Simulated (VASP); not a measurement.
# SiC in VASP: further runs, part 2 of 2

VASP 6.6.1. Earlier steps stand in the parts before.

## Step 3: Born charges and dielectric tensor, PBE

INCAR

```
SYSTEM = SiC
  PREC = Accurate
  ENCUT = 200
  EDIFF = 1E-8
  ISMEAR = 0
  SIGMA = 0.02
  LREAL = .False.
  LASPH = .True.
  NELM = 80
  ALGO = Fast
  ISIF = 2
  LWAVE = .False.
  LCHARG = .False.
  GGA = PE
  LEPSILON = .True.
  IBRION = 8
  NSW = 1
```

KPOINTS

```
regular mesh
0
Gamma
  12 12 12
  0 0 0
```

POSCAR

```
SiC                                     
1.0
    0.0000000000      2.1111225429      2.1111225429
    2.1111225429      0.0000000000      2.1111225429
    2.1111225429      2.1111225429     -0.0000000000
  Si              C             
     1     1
Direct
     0.0000000000000000    0.0000000000000000    0.0000000000000000
     0.2500000000000000    0.2500000000000000    0.2500000000000000
```

Potentials or basis: VASP PAW PBE potentials, recommended.

Started as:

```sh
> cat potpaw_PBE.64/Si/POTCAR potpaw_PBE.64/C/POTCAR > POTCAR
> mpirun -np 1 vasp_std > vasp.out
```

OUTCAR:

```text
SYSTEM = SiC
   PREC = Accurate
   ENCUT = 200
   EDIFF = 1E-8
   ISMEAR = 0
   LREAL = .False.
   LASPH = .True.
   NELM = 80
   ISIF = 2
   GGA = PE
   LEPSILON = .True.
   IBRION = 8
   NSW = 1

 ion  position               nearest neighbor table
   1  0.000  0.000  0.000-   2 1.83   2 1.83   2 1.83   2 1.83
   2  0.250  0.250  0.250-   1 1.83   1 1.83   1 1.83   1 1.83

  LATTYP: Found a face centered cubic cell.
[... 616 lines left out ...]
      1.055561  1.055561  1.055561     0.837007   -0.000000   -0.000000
[... 21 lines left out ...]
   6 f/i=    0.004058 THz     0.025498 2PiTHz    0.135366 cm-1     0.016783 meV
             X         Y         Z           dx          dy          dz
      0.000000  0.000000  0.000000     0.591853    0.566983    0.169766
      1.055561  1.055561  1.055561     0.386923    0.370665    0.110984

--------------------------------------------------------------------------------------------------------

 MACROSCOPIC STATIC DIELECTRIC TENSOR IONIC CONTRIBUTION
 ------------------------------------------------------
           2.751349     0.000000     0.000000
           0.000000     2.751349     0.000000
           0.000000     0.000000     2.751349
 ------------------------------------------------------

 ELASTIC MODULI CONTR FROM IONIC RELAXATION (kBar)
 Direction    XX          YY          ZZ          XY          YZ          ZX
 --------------------------------------------------------------------------------
 XX          -0.0000     -0.0000      0.0000      0.0000      0.0000      0.0000
 YY          -0.0000     -0.0000      0.0000      0.0000      0.0000      0.0000
 ZZ           0.0000      0.0000     -0.0000      0.0000     -0.0000     -0.0000
 XY           0.0000      0.0000      0.0000   -733.9385      0.0000      0.0000
 YZ           0.0000      0.0000     -0.0000      0.0000   -733.9385      0.0000
 ZX           0.0000      0.0000     -0.0000      0.0000      0.0000   -733.9385
 --------------------------------------------------------------------------------

 PIEZOELECTRIC TENSOR IONIC CONTR  for field in x, y, z        (C/m^2)
          XX          YY          ZZ          XY          YZ          ZX
  --------------------------------------------------------------------------------
  x    -0.00000    -0.00000     0.00000     0.00000     1.33713     0.00000
  y    -0.00000    -0.00000     0.00000     0.00000     0.00000     1.33713
  z    -0.00000    -0.00000    -0.00000     1.33713     0.00000     0.00000
```

OSZICAR:

```text
N       E                     dE             d eps       ncg     rms          rms(c)
DAV:   1    -0.831422760426E+01   -0.83142E+01   -0.26626E+03  1312   0.410E+02
DAV:   2    -0.162157177188E+02   -0.79015E+01   -0.72494E+01  1672   0.602E+01
DAV:   3    -0.162743344958E+02   -0.58617E-01   -0.58617E-01  1376   0.574E+00
DAV:   4    -0.162743959065E+02   -0.61411E-04   -0.61411E-04  1768   0.161E-01
[... 12 lines left out ...]
RMM:   7    -0.111788897905E+00    0.10603E-05    0.30810E-08  7684   0.853E-04    0.725E-05
RMM:   8    -0.111790087752E+00   -0.11898E-05   -0.34998E-08  7723   0.127E-04    0.261E-05
RMM:   9    -0.111790135338E+00   -0.47586E-07   -0.66232E-08  8091   0.468E-05    0.355E-06
RMM:  10    -0.111790119030E+00    0.16308E-07   -0.97186E-09  7705   0.110E-05    0.220E-06
RMM:  11    -0.111790114252E+00    0.47785E-08   -0.26304E-09  7519   0.904E-06    0.223E-07
 Linear response finished
```

Run time: 22 s. Hardware: 1 thread of Intel Xeon 6975P-C (Granite Rapids), shared host; peak memory 0.13 GiB.

Results:

```
Band gap on the k mesh                                  : 0.98 eV, indirect (least direct gap 4.56 eV)
Electronic dielectric tensor (diagonal)                 : 6.91
Born charges (mean of the diagonal)                     : Si +2.70; C -2.70 e
Highest phonon frequency at Γ, LO-TO splitting left out : 909 cm⁻¹
```

Phonon frequencies in cm⁻¹ (negative: imaginary):
| q point | frequencies |
| --- | --- |
| (0.000, 0.000, 0.000) | 0 0 0 909 909 909 |

Electronic dielectric tensor:
```
6.91 0.00 0.00
0.00 6.91 0.00
0.00 0.00 6.91
```

Born effective charge tensors (e):
atom 1, Si
```
2.70 0.00 0.00
0.00 2.70 0.00
0.00 0.00 2.70
```
atom 2, C
```
-2.70  0.00  0.00
 0.00 -2.70  0.00
 0.00  0.00 -2.70
```

## Step 4: Against experiment

Step 2. A measured gap of SiC is 2.4 eV (indirect; quoted in “Insight into the structural, elastic and electronic properties of a new orthorhombic 6O-SiC polytype”, 2020, pmc:7200658); the calculated 0.98 eV misses it by -1.42 eV. The value is that of PBE, without temperature or zero-point motion.

Step 3. Measured gap of SiC: 2.4 eV (indirect; quoted in “Insight into the structural, elastic and electronic properties of a new orthorhombic 6O-SiC polytype”, 2020, pmc:7200658). This calculation gives 0.98 eV (-1.42 eV). The value is that of PBE on a finite k mesh, which can miss the band edges, without temperature or zero-point motion. A measured high-frequency dielectric constant of SiC is 6.49 (quoted in “Infrared properties of SiC particles”, 1999, arxiv:astro-ph/9903031); the calculated 6.91 misses it by +6.5 %.

A closer look at the VASP input:

A setting needs another look in the VASP run above. ENCUT = 200 eV lies below the default cutoff (ENMAX) of the C potential. An incomplete basis shows most in the stress, where it acts as a false pressure (Pulay stress), and so also in a relaxed cell. The usual choice for stresses is about 1.3 times the largest ENMAX.

The run was repeated with this line in the INCAR, and nothing else changed:

```
ENCUT = 520
```

|  | first run | second run |
| --- | --- | --- |
| gap on the k mesh (eV) | 0.98 | 1.26 |
| electronic dielectric constant, mean of the diagonal | 6.91 | 6.76 |
| largest Born charge in size, mean of the diagonal (e) | 2.70 | 2.76 |
| lowest mode of the calculated cell (cm⁻¹) | 0 | 0 |
| highest mode of the calculated cell (cm⁻¹) | 909 | 876 |

With the change the gap rises by 0.28 eV and the highest mode falls by 33 cm⁻¹ (3.6 %). As far as this setting goes, the second run's values are the better ones. The other settings and the input cell are as before, and weren't tested.

Both runs used VASP 6.6.1, the later one in a build with local bug fixes that don't change this comparison. The second took 98 s on one core of an Intel Xeon 6975P-C, on a shared host.
